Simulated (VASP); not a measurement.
Ir3Ru4:

```
CELL_PARAMETERS angstrom
4.85681 0.00000 0.00000
0.00000 4.85681 0.00000
0.00000 0.00000 4.85681
ATOMIC_POSITIONS crystal
Ru 0.50000 0.00000 0.00000
Ru 0.00000 0.50000 0.00000
Ru 0.00000 0.00000 0.50000
Ru 0.50000 0.50000 0.50000
Ir 0.00000 0.50000 0.50000
Ir 0.50000 0.00000 0.50000
Ir 0.50000 0.50000 0.00000
```

| Quantity | Value |
| --- | --- |
| Program | VASP 6.6.1 |
| Task | relaxation of cell and atoms |
| Functional | PBE |
| Potentials or basis | VASP PAW PBE potentials, release 64 (Ru_pv, Ir) |
| Cutoff | 600 eV |
| k mesh | 4 × 4 × 4 |
| Occupations | gaussian, width 0.1 eV |
| Spin | no spin polarisation |

At the start: pressure 22.3 GPa; volume 16.37 Å³/atom.

Task: Where does the relaxation end?

Result: Over 4 steps the energy falls by 96.9 meV/atom and the volume is 17.91 Å³/atom (+9.4 %); space group Pm-3m (No. 221, to 0.05 Å).

Step by step:
```tsv
step	energy change (eV)	largest force (eV/Å)	pressure (GPa)	volume (Å³)
1	0.0000	0.0000	22.34	114.57
2	2.4922	0.0000	-25.73	156.71
3	-0.6736	0.0000	-1.58	126.22
4	-0.6786	0.0000	-0.25	125.36
```

Final structure:
```
Ru Ir
1.0
     5.00473    0.00000    0.00000
     0.00000    5.00473    0.00000
     0.00000    0.00000    5.00473
Ru Ir
4 3
Direct
  0.50000 0.00000 0.00000
  0.00000 0.50000 0.00000
  0.00000 0.00000 0.50000
  0.50000 0.50000 0.50000
  0.00000 0.50000 0.50000
  0.50000 0.00000 0.50000
  0.50000 0.50000 0.00000
```

Timing: the PBE cell relaxation behind this (7 atoms in its input) took 4.4 min (wall time) on one MPI rank of Intel Xeon Platinum 8259CL (Skylake/Cascade Lake). Launch command: `mpirun -np 1 vasp_std > vasp.out`. The host was shared with other jobs.

A closer look at the VASP input:

There is a warning in the output of the VASP run above:

```
Your highest band is occupied at some k-points! Unless you are
performing a calculation for an insulator or semiconductor, without
unoccupied bands, you have included TOO FEW BANDS!! Please increase
the parameter NBANDS in file INCAR to ensure that the highest band
is unoccupied at all k-points. It is always recommended to include
a few unoccupied bands to accelerate the convergence of
molecular-dynamics runs (even for insulators or semiconductors),
since the presence of unoccupied bands improves wavefunction
prediction and helps to suppress 'band-crossings'.
```

With 49 bands the highest one wasn't always empty. A run without an empty band can't tell whether further states should be occupied, and if they should, its results are off.

So the calculation was run again with this line in the INCAR, all else as before:

```
NBANDS = 69
```

The warning no longer appears.

|  | first run | second run |
| --- | --- | --- |
| relaxed volume per atom (Å³) | 17.91 | 17.91 |
| relaxed length of the first cell vector (Å) | 5.005 | 5.005 |

Here the values hardly move, which could only be known by checking.

Both runs used VASP 6.6.1, the later one in a build with local bug fixes. The second took 259 s on one core of an Intel Xeon 6975P-C, on a shared host.
